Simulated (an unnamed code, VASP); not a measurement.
# TiS2 in two plane-wave programs

Wanted: the spread between two codes on one cell, functional and k mesh. The cell is taken from a series of runs on this material, whose earlier steps may have relaxed, scaled, displaced or heated it; both programs get it as it stands.

Main program and level: unnamed code; plane waves, with VASP 6.6.1 beside it; LDA.

## 1. The starting structure

The cell holds 3 atoms: 1 Ti and 2 S. Cell: a = 3.287 Å, b = 3.287 Å, c = 29.504 Å, α = 90.0°, β = 90.0°, γ = 120.0°. Vacuum lies along c.

## 2. VASP: zone-centre phonons, LDA, pair 1

Second derivatives magnify differences that forces hide, and they need a tight electronic threshold.

Lines of VASP's logs that name or quote its potential files are left out.

Contents of INCAR:

```
SYSTEM = TiS2
PREC = Accurate
ENCUT = 500
EDIFF = 1E-08
NELM = 120
ISMEAR = 1
SIGMA = 0.2
LREAL = .FALSE.
ALGO = Normal
GGA = CA
NBANDS = 18
LASPH = .TRUE.
LORBIT = 11
LWAVE = .FALSE.
LCHARG = .FALSE.
ISIF = 2
LDIPOL = .TRUE.
IDIPOL = 3
DIPOL = 0.5 0.5 0.339
LVHAR = .TRUE.
IBRION = 8
GGA_COMPAT = .FALSE.
NELMDL = -8
KPAR = 2
```

Contents of POSCAR:

```
TiS2
1.0
    3.2868986748      0.0000000000      0.0000000000
   -1.6434493374      2.8465377521      0.0000000000
    0.0000000000      0.0000000000     29.5040000000
Ti S
1 2
Direct
    0.0000000000      0.0000000000      0.3389370933
    0.3333333333      0.6666666667      0.3874190125
    0.6666666667      0.3333333333      0.2904551741
```

Contents of KPOINTS:

```
Automatic mesh
0
Gamma
15 15 1
0 0 0
```

The projector-augmented-wave data sets are Ti_sv and S (LDA family, release 64).

On the command line:

```
> mpirun -np 2 vasp_std
```

Numbers of over 12 decimals in the logs are rounded to 6 here.

Log:

```text
[banner, memory and clock lines left out]
running    2 mpi-ranks, on    1 nodes
 distrk:  each k-point on    1 cores,    2 groups
 distr:  one band on    1 cores,    1 groups

 POSCAR found type information on POSCAR TiS
 POSCAR found :  2 types and       3 ions
 LDA part: xc-table for (Slater(with rela. corr.)+CA(PZ))
 , standard interpolation
 POSCAR, INCAR and KPOINTS ok, starting setup
 FFT: planning ... GRIDC
 FFT: planning ... GRID_SOFT
 FFT: planning ... GRID
 WAVECAR not read
 entering main loop
       N       E                     dE             d eps       ncg     rms          rms(c)
DAV:   1     0.174838670998E+03    0.17484E+03   -0.10698E+04  1188   0.988E+02
DAV:   2     0.151755823627E+01   -0.17332E+03   -0.16936E+03  1274   0.245E+02
DAV:   3    -0.240367276011E+02   -0.25554E+02   -0.25375E+02  1680   0.874E+01
DAV:   4    -0.251330933106E+02   -0.10964E+01   -0.10945E+01  1332   0.178E+01
DAV:   5    -0.252100927496E+02   -0.76999E-01   -0.76985E-01  1510   0.369E+00
DAV:   6    -0.252110831579E+02   -0.99041E-03   -0.99036E-03  1408   0.489E-01
DAV:   7    -0.252111129192E+02   -0.29761E-04   -0.29761E-04  1476   0.753E-02
DAV:   8    -0.252111131964E+02   -0.27727E-06   -0.27682E-06  1400   0.833E-03    0.153E+01
DAV:   9    -0.228138305754E+02    0.23973E+01   -0.26984E+01  1238   0.458E+01    0.103E+01
DAV:  10    -0.222424865619E+02    0.57134E+00   -0.15998E+01  1288   0.320E+01    0.630E+00
DAV:  11    -0.218966417206E+02    0.34584E+00   -0.36691E+00  1126   0.163E+01    0.247E+00
DAV:  12    -0.218407254981E+02    0.55916E-01   -0.28721E-01  1158   0.471E+00    0.867E-01
DAV:  13    -0.218345670050E+02    0.61585E-02   -0.24521E-02  1280   0.121E+00    0.504E-01
DAV:  14    -0.218355068136E+02   -0.93981E-03   -0.70962E-03  1152   0.576E-01    0.389E-01
[...]
DAV:  25    -0.218341688982E+02   -0.73417E-05   -0.72628E-07  1234   0.603E-03    0.103E-03
DAV:  26    -0.218341704984E+02   -0.16002E-05   -0.38974E-08  1228   0.138E-03    0.832E-04
DAV:  27    -0.218341729265E+02   -0.24281E-05   -0.63797E-08  1026   0.840E-04    0.492E-04
DAV:  28    -0.218341731108E+02   -0.18433E-06   -0.21594E-09   940   0.377E-04    0.145E-04
DAV:  29    -0.218341732639E+02   -0.15308E-06   -0.10821E-09   744   0.317E-04    0.173E-04
DAV:  30    -0.218341733850E+02   -0.12105E-06   -0.12814E-09   790   0.231E-04    0.112E-04
DAV:  31    -0.218341733973E+02   -0.12381E-07    0.17508E-12   636   0.932E-05    0.806E-05
DAV:  32    -0.218341734051E+02   -0.77589E-08    0.14100E-10   656   0.606E-05
   1 F= -.21834173E+02 E0= -.21834303E+02  d E =0.387471E-03
 Linear response reoptimize wavefunctions to high precision
DAV:   1    -0.218341734065E+02   -0.13970E-08    0.19418E-10   738   0.379E-05
DAV:   2    -0.218341734065E+02    0.72760E-11    0.23159E-10   640   0.189E-05
 Linear response DOF=           4
 Linear response progress:
  Degree of freedom:   1/  4
       N       E                     dE             d eps       ncg     rms          rms(c)
RMM:   1    -0.687107027980E+00   -0.68711E+00    0.14820E+01  2327   0.126E+02
RMM:   2    -0.660789162147E+00    0.26318E-01   -0.28268E-01  3945   0.441E+00    0.250E-01
RMM:   3    -0.658511356483E+00    0.22778E-02   -0.24187E-02  4596   0.102E+00    0.127E-01
RMM:   4    -0.658634247504E+00   -0.12289E-03   -0.14959E-02  5334   0.495E-01    0.330E-02
RMM:   5    -0.659843096526E+00   -0.12088E-02   -0.14608E-03  5665   0.188E-01    0.151E-02
RMM:   6    -0.660423055380E+00   -0.57996E-03   -0.39590E-04  5617   0.846E-02    0.411E-03
RMM:   7    -0.660587647930E+00   -0.16459E-03   -0.98978E-05  5868   0.412E-02    0.138E-03
RMM:   8    -0.660599008407E+00   -0.11360E-04   -0.39030E-05  6072   0.204E-02    0.553E-04
RMM:   9    -0.660607106509E+00   -0.80981E-05   -0.20816E-05  5942   0.120E-02    0.464E-04
RMM:  10    -0.660624501383E+00   -0.17395E-04   -0.13791E-05  5806   0.766E-03    0.164E-04
RMM:  11    -0.660622438420E+00    0.20630E-05   -0.10007E-05  6149   0.527E-03    0.143E-04
RMM:  12    -0.660625938253E+00   -0.34998E-05   -0.78712E-06  5830   0.402E-03    0.583E-05
RMM:  13    -0.660626628711E+00   -0.69046E-06   -0.60536E-06  6076   0.320E-03    0.561E-05
RMM:  14    -0.660626917615E+00   -0.28890E-06   -0.50845E-06  6151   0.269E-03    0.714E-05
[...]
RMM:  27    -0.660628879735E+00   -0.38620E-07   -0.51095E-08  5145   0.940E-04    0.455E-05
RMM:  28    -0.660628922515E+00   -0.42781E-07    0.37016E-08  5061   0.886E-04    0.525E-05
RMM:  29    -0.660628942737E+00   -0.20221E-07    0.12735E-07  5168   0.839E-04    0.558E-05
RMM:  30    -0.660628978752E+00   -0.36015E-07    0.17140E-07  5141   0.794E-04    0.603E-05
RMM:  31    -0.660629005875E+00   -0.27123E-07    0.23238E-07  4253   0.752E-04    0.651E-05
RMM:  32    -0.660629033760E+00   -0.27886E-07    0.27187E-07  4024   0.714E-04    0.697E-05
RMM:  33    -0.660629058242E+00   -0.24482E-07    0.31240E-07  4052   0.678E-04    0.741E-05
RMM:  34    -0.660629080025E+00   -0.21783E-07    0.33043E-07  4051   0.645E-04    0.775E-05
 first order change of Fermi-energy   0.10073E-02
 force on displaced ion       1 direction 1 :  -3.027   0.000   0.000
 Linear response progress:
  Degree of freedom:   2/  4
       N       E                     dE             d eps       ncg     rms          rms(c)
RMM:   1    -0.777903991707E+00   -0.77790E+00    0.20379E+01   976   0.127E+02
RMM:   2    -0.796626249312E+00   -0.18722E-01   -0.27348E-01  1681   0.376E+00    0.516E-01
RMM:   3    -0.772966374063E+00    0.23660E-01   -0.73307E-02  1874   0.140E+00    0.417E-01
RMM:   4    -0.764701341504E+00    0.82650E-02   -0.17477E-02  1865   0.624E-01    0.118E-01
RMM:   5    -0.764861597670E+00   -0.16026E-03   -0.38861E-03  2078   0.311E-01    0.811E-02
RMM:   6    -0.765067392227E+00   -0.20579E-03   -0.99384E-04  2246   0.124E-01    0.828E-02
RMM:   7    -0.765188960658E+00   -0.12157E-03   -0.23688E-04  2310   0.578E-02    0.718E-02
RMM:   8    -0.766667765711E+00   -0.14788E-02   -0.21389E-04  1978   0.743E-02    0.659E-02
RMM:   9    -0.766408074400E+00    0.25969E-03   -0.62840E-05  1976   0.366E-02    0.394E-02
RMM:  10    -0.766309612681E+00    0.98462E-04   -0.40213E-05  2073   0.229E-02    0.237E-02
RMM:  11    -0.766113996104E+00    0.19562E-03   -0.65007E-05  2307   0.366E-02    0.214E-02
RMM:  12    -0.766161460311E+00   -0.47464E-04   -0.23535E-05  2166   0.140E-02    0.218E-02
RMM:  13    -0.766348949981E+00   -0.18749E-03   -0.12287E-05  1971   0.143E-02    0.970E-03
RMM:  14    -0.766543503902E+00   -0.19455E-03   -0.10097E-05  2057   0.139E-02    0.329E-03
[...]
RMM:  20    -0.766491668319E+00   -0.35481E-05   -0.30782E-06  2102   0.169E-03    0.339E-04
RMM:  21    -0.766493357291E+00   -0.16890E-05   -0.22739E-06  2154   0.139E-03    0.784E-05
RMM:  22    -0.766493134361E+00    0.22293E-06   -0.12546E-06  2315   0.107E-03    0.618E-05
RMM:  23    -0.766493071802E+00    0.62559E-07   -0.14547E-06  2390   0.869E-04    0.655E-05
RMM:  24    -0.766493088694E+00   -0.16892E-07   -0.11109E-06  2413   0.727E-04    0.756E-05
RMM:  25    -0.766492068010E+00    0.10207E-05   -0.14781E-06  2053   0.669E-04    0.100E-04
RMM:  26    -0.766491955991E+00    0.11202E-06   -0.10019E-06  2223   0.566E-04    0.857E-05
RMM:  27    -0.766491887926E+00    0.68064E-07   -0.58726E-07  2365   0.493E-04    0.899E-05
 first order change of Fermi-energy   0.18403E+00
 force on displaced ion       1 direction 3 :   0.000  -0.000 -38.336
 Linear response progress:
  Degree of freedom:   3/  4
       N       E                     dE             d eps       ncg     rms          rms(c)
RMM:   1    -0.111894573206E+00   -0.11189E+00   -0.17087E-01  9997   0.200E+00
RMM:   2    -0.950852081265E-01    0.16809E-01   -0.11557E-02  7957   0.652E-01    0.115E-01
RMM:   3    -0.956344548433E-01   -0.54925E-03   -0.13306E-03  8758   0.212E-01    0.535E-02
RMM:   4    -0.960581493694E-01   -0.42369E-03   -0.57106E-04  9759   0.100E-01    0.205E-02
RMM:   5    -0.962106684894E-01   -0.15252E-03   -0.11701E-04 10324   0.454E-02    0.957E-03
RMM:   6    -0.961836828984E-01    0.26986E-04   -0.26166E-05 10257   0.203E-02    0.380E-03
RMM:   7    -0.961945352951E-01   -0.10852E-04   -0.19857E-05 10194   0.103E-02    0.179E-03
RMM:   8    -0.961996739982E-01   -0.51387E-05    0.52962E-06 10383   0.545E-03    0.107E-03
RMM:   9    -0.962007699754E-01   -0.10960E-05   -0.41072E-06 10812   0.298E-03    0.251E-04
RMM:  10    -0.962003715315E-01    0.39844E-06    0.24530E-06 10742   0.155E-03    0.117E-04
RMM:  11    -0.962005097777E-01   -0.13825E-06   -0.26655E-06 10921   0.871E-04    0.107E-04
RMM:  12    -0.962001368536E-01    0.37292E-06    0.46557E-07 10930   0.474E-04    0.445E-05
RMM:  13    -0.962001948209E-01   -0.57967E-07   -0.12018E-06 10744   0.283E-04    0.267E-05
RMM:  14    -0.962001931867E-01    0.16342E-08    0.56463E-08 10984   0.164E-04    0.947E-06
 first order change of Fermi-energy   0.33102E-03
 force on displaced ion       2 direction 1 :  -4.297   0.000   0.002
 Linear response progress:
  Degree of freedom:   4/  4
       N       E                     dE             d eps       ncg     rms          rms(c)
RMM:   1    -0.202701303037E+00   -0.20270E+00   -0.37193E-01  2109   0.310E+00
RMM:   2    -0.147166770817E+00    0.55535E-01   -0.33415E-02  1974   0.862E-01    0.310E-01
RMM:   3    -0.143716586608E+00    0.34502E-02   -0.15041E-02  2033   0.527E-01    0.217E-01
RMM:   4    -0.142246200987E+00    0.14704E-02   -0.21116E-03  1848   0.300E-01    0.756E-02
RMM:   5    -0.142456715005E+00   -0.21051E-03   -0.73723E-04  1998   0.173E-01    0.741E-02
RMM:   6    -0.142575593705E+00   -0.11888E-03   -0.34746E-04  2097   0.111E-01    0.379E-02
RMM:   7    -0.142744216929E+00   -0.16862E-03   -0.12241E-04  2336   0.582E-02    0.148E-02
RMM:   8    -0.142830691043E+00   -0.86474E-04   -0.34342E-05  2332   0.296E-02    0.519E-03
RMM:   9    -0.142884731305E+00   -0.54040E-04   -0.20819E-05  2404   0.149E-02    0.317E-03
RMM:  10    -0.142927445943E+00   -0.42715E-04   -0.92536E-06  2318   0.778E-03    0.175E-03
RMM:  11    -0.142953418940E+00   -0.25973E-04   -0.97693E-06  2254   0.462E-03    0.603E-04
RMM:  12    -0.142980561681E+00   -0.27143E-04   -0.83498E-06  2213   0.343E-03    0.557E-04
RMM:  13    -0.142982133013E+00   -0.15713E-05   -0.87060E-06  2394   0.192E-03    0.279E-04
RMM:  14    -0.142985630275E+00   -0.34973E-05   -0.46899E-06  2331   0.122E-03    0.148E-04
[...]
RMM:  22    -0.142979360322E+00   -0.31139E-07   -0.13317E-07  2433   0.391E-05    0.430E-06
RMM:  23    -0.142979378224E+00   -0.17902E-07   -0.17248E-07  2288   0.315E-05    0.197E-06
RMM:  24    -0.142979405090E+00   -0.26866E-07   -0.34505E-08  2384   0.255E-05    0.197E-06
RMM:  25    -0.142979473520E+00   -0.68430E-07   -0.16106E-07  2228   0.244E-05    0.129E-06
RMM:  26    -0.142979505614E+00   -0.32094E-07    0.61858E-08  2337   0.209E-05    0.758E-07
RMM:  27    -0.142979529739E+00   -0.24124E-07   -0.31911E-08  2243   0.201E-05    0.384E-07
RMM:  28    -0.142979544533E+00   -0.14794E-07    0.54809E-08  2060   0.194E-05    0.283E-07
RMM:  29    -0.142979551084E+00   -0.65511E-08   -0.62980E-08  2051   0.192E-05    0.183E-07
 first order change of Fermi-energy  -0.21487E+00
 force on displaced ion       2 direction 3 :   0.000  -0.000  -5.027
 Linear response finished
```

OUTCAR, selected parts (step 2):

```text
ion  position               nearest neighbor table
   1  0.000  0.000  0.339-   3 2.38   2 2.38   3 2.38   2 2.38   3 2.38   2 2.38
   2  0.333  0.667  0.387-   1 2.38   1 2.38   1 2.38
   3  0.667  0.333  0.290-   1 2.38   1 2.38   1 2.38

  LATTYP: Found a hexagonal cell.
 ALAT       =     3.2868986748
 C/A-ratio  =     8.9762426284

 Subroutine GETGRP returns: Found 12 space group operations
 (whereof  6 operations were pure point group operations)

The static configuration has the point symmetry C_3v.
 The point group associated with its full space group is D_3d.

 Found     27 irreducible k-points:

   k-points           NKPTS =     27   k-points in BZ     NKDIM =     27   number of bands    NBANDS=     18

   dimension x,y,z NGX =    24 NGY =   24 NGZ =  216
   dimension x,y,z NGXF=    48 NGYF=   48 NGZF=  432

   ENCUT  =  500.0 eV  36.75 Ry    6.06 a.u.   5.99  5.99 53.79*2*pi/ulx,y,z

   NELECT =      24.0000    total number of electrons

 k-points in reciprocal lattice and weights: Automatic mesh
   0.00000000  0.00000000  0.00000000       0.004
   0.06666667  0.00000000  0.00000000       0.027
   0.13333333  0.00000000  0.00000000       0.027
   0.20000000  0.00000000  0.00000000       0.027
   0.26666667  0.00000000  0.00000000       0.027
   0.33333333  0.00000000  0.00000000       0.027
   0.40000000 -0.00000000  0.00000000       0.027
   0.46666667  0.00000000  0.00000000       0.027
   0.06666667  0.06666667  0.00000000       0.027
[...]
0.33333333  0.26666667  0.00000000       0.053
   0.33333333  0.33333333  0.00000000       0.009

 dipolmoment           0.000000      0.000000      0.000000 electrons x Angstroem

 average (electrostatic) potential at core
       1 -84.9257       2 -95.1670       3 -95.1670

  Total        0.5768790      0.5768790      0.0205998      0.0000000      0.0000000      0.0000000
  in kB        3.3481983      3.3481983      0.1195610      0.0000000      0.0000000      0.0000000
  external PRESSURE =       2.2719859 kB  Pullay stress =       0.0000000 kB

  energy-cutoff  :      500.00
  volume of cell :      276.05
      direct lattice vectors                 reciprocal lattice vectors
     3.286898675  0.000000000  0.000000000     0.304238159  0.175651983  0.000000000
    -1.643449337  2.846537752  0.000000000     0.000000000  0.351303965  0.000000000
     0.000000000  0.000000000 29.504000000     0.000000000  0.000000000  0.033893709

 POSITION                                       TOTAL-FORCE (eV/Angst)
 -----------------------------------------------------------------------------------
      0.00000      0.00000     10.00000         0.000000     -0.000000     -0.000000
     -0.00000      1.89769     11.43041         0.000000     -0.000000      0.016662
      1.64345      0.94885      8.56959        -0.000000      0.000000     -0.016662
 -----------------------------------------------------------------------------------
    total drift:                                0.000000      0.000000      0.000017

 Eigenvectors and eigenvalues of the dynamical matrix
 ----------------------------------------------------

   1 f  =   14.709269 THz    92.421065 2PiTHz  490.648411 cm-1    60.832622 meV
             X         Y         Z           dx          dy          dz
      0.000000  0.000000 10.000000     0.000000   -0.000000    0.959608
     -0.000000  1.897692 11.430411     0.000000    0.000000   -0.198937
      1.643449  0.948846  8.569589    -0.000000    0.000000   -0.198937

   2 f  =   10.041807 THz    63.094537 2PiTHz  334.958642 cm-1    41.529560 meV
             X         Y         Z           dx          dy          dz
      0.000000  0.000000 10.000000     0.000000   -0.000000    0.000000
     -0.000000  1.897692 11.430411     0.000000    0.000000   -0.707107
      1.643449  0.948846  8.569589    -0.000000   -0.000000    0.707107

   3 f  =    7.359577 THz    46.241588 2PiTHz  245.489072 cm-1    30.436752 meV
             X         Y         Z           dx          dy          dz
      0.000000  0.000000 10.000000     0.000000    0.000000    0.000000
     -0.000000  1.897692 11.430411    -0.000001    0.707107   -0.000000
      1.643449  0.948846  8.569589     0.000001   -0.707107   -0.000000

   4 f  =    7.359577 THz    46.241588 2PiTHz  245.489072 cm-1    30.436752 meV
             X         Y         Z           dx          dy          dz
      0.000000  0.000000 10.000000     0.000000   -0.000000    0.000000
     -0.000000  1.897692 11.430411    -0.707107   -0.000001   -0.000000
      1.643449  0.948846  8.569589     0.707107    0.000001    0.000000

   5 f  =    5.175766 THz    32.520300 2PiTHz  172.644985 cm-1    21.405240 meV
             X         Y         Z           dx          dy          dz
      0.000000  0.000000 10.000000     0.000000   -0.759440   -0.000000
     -0.000000  1.897692 11.430411    -0.000000    0.460028    0.000000
      1.643449  0.948846  8.569589    -0.000000    0.460028    0.000000

   6 f  =    5.175766 THz    32.520300 2PiTHz  172.644985 cm-1    21.405240 meV
             X         Y         Z           dx          dy          dz
      0.000000  0.000000 10.000000     0.759440    0.000000   -0.000000
     -0.000000  1.897692 11.430411    -0.460028   -0.000000    0.000000
      1.643449  0.948846  8.569589    -0.460028   -0.000000   -0.000000

   7 f/i=    0.021999 THz     0.138225 2PiTHz    0.733817 cm-1     0.090982 meV
             X         Y         Z           dx          dy          dz
      0.000000  0.000000 10.000000     0.649764   -0.032536    0.000000
     -0.000000  1.897692 11.430411     0.536333   -0.026856    0.000000
      1.643449  0.948846  8.569589     0.536333   -0.026856    0.000000

   8 f/i=    0.021999 THz     0.138225 2PiTHz    0.733817 cm-1     0.090982 meV
             X         Y         Z           dx          dy          dz
      0.000000  0.000000 10.000000     0.032536    0.649764   -0.000000
     -0.000000  1.897692 11.430411     0.026856    0.536333    0.000000
      1.643449  0.948846  8.569589     0.026856    0.536333    0.000000

   9 f/i=    6.699837 THz    42.096317 2PiTHz  223.482504 cm-1    27.708287 meV
             X         Y         Z           dx          dy          dz
      0.000000  0.000000 10.000000     0.000000    0.000000   -0.281340
     -0.000000  1.897692 11.430411     0.000000    0.000000   -0.678545
      1.643449  0.948846  8.569589     0.000000    0.000000   -0.678545

 ELASTIC MODULI CONTR FROM IONIC RELAXATION (kBar)
 Direction    XX          YY          ZZ          XY          YZ          ZX
 --------------------------------------------------------------------------------
 XX        -117.0351    -85.1696   -184.2468      0.0000     53.8485     -0.0000
 YY         -85.1696   -117.0351   -184.2468      0.0000    -53.8485     -0.0000
 ZZ        -184.2468   -184.2468   -335.7674      0.0000      0.0000     -0.0000
 XY           0.0000      0.0000      0.0000    -15.9327     -0.0000     47.1501
 YZ          53.8485    -53.8485      0.0000     -0.0000   -181.9939      0.0000
 ZX          -0.0000     -0.0000     -0.0000     47.1501      0.0000   -139.5326
 --------------------------------------------------------------------------------

 vacuum level on the upper side and lower side of the slab         2.306         2.306
```

This run has no spin polarisation, so a moment on Ti, if there is one, isn't seen. Energies printed during the response cycles are not total energies of the cell.

## Correction: the dipole correction in a response run

The input of VASP's phonon run in step 2 combines linear response (IBRION = 8) with the dipole correction (LDIPOL). VASP doesn't warn of that, but in this version the combination can spoil the modes that move atoms along the normal. The modes show it: a free slab can be moved in any direction at no cost, so three of them must be zero, yet only two lie within 10 cm⁻¹ of zero.

The rerun leaves the dipole correction out. Changes to INCAR:

```diff
-LDIPOL = .TRUE.
-IDIPOL = 3
-DIPOL = 0.5 0.5 0.339
-LVHAR = .TRUE.
-KPAR = 2
+KPAR = 8
```

KPAR shares the k points among the ranks. The runs side by side:

| run | LDIPOL |
| --- | --- |
| first run | on |
| rerun | off |
| finite displacements | on |

The modes in cm⁻¹, with imaginary ones negative and each column sorted, so that a row need not be the same vibration throughout:

| no. | first run | rerun | finite displacements |
| --- | --- | --- | --- |
| 1 | -223.5 | -0.5 | -0.3 |
| 2 | -0.7 | -0.5 | -0.3 |
| 3 | -0.7 | -0.4 | -0.2 |
| 4 | 172.6 | 172.3 | 173.1 |
| 5 | 172.6 | 172.3 | 173.1 |
| 6 | 245.5 | 245.5 | 245.5 |
| 7 | 245.5 | 245.5 | 245.5 |
| 8 | 335.0 | 334.8 | 334.8 |
| 9 | 490.6 | 397.5 | 397.9 |

Finite displacements (IBRION = 6) are an independent check, and do work with the dipole correction. Row by row, the rerun and that check differ by at most 0.8 cm⁻¹. The first run was on 2 MPI ranks of Intel Xeon Platinum 8488C (Sapphire Rapids), shared host. The new runs used another build of VASP 6.6.1, on 8 MPI ranks of AMD EPYC (Zen 3) in a virtual machine, shared host.

Row by row, the first run and the rerun differ most at no. 1 (-223.5 against -0.5 cm⁻¹) and no. 9 (490.6 against 397.5 cm⁻¹). These values supersede the first ones. Other numbers and conclusions above still rest on the first settings, and may be off too.

(Part 1 of 2 ends here.)

[Lines on the potential files, build, host, timing and source positions are cut from VASP's logs without a mark.]

[Logs are printed without paths, hosts, clocks, repeated set-up lines and the standing remarks that a program may print on its own settings, such as how far it seeks lower states.]

[Hosts, paths, dates, database ids (printed as entryN), source tags and the programs' standing remarks are cut or masked in the printed files.]

[VASP runs that did not converge can be left out without a line of their own.]
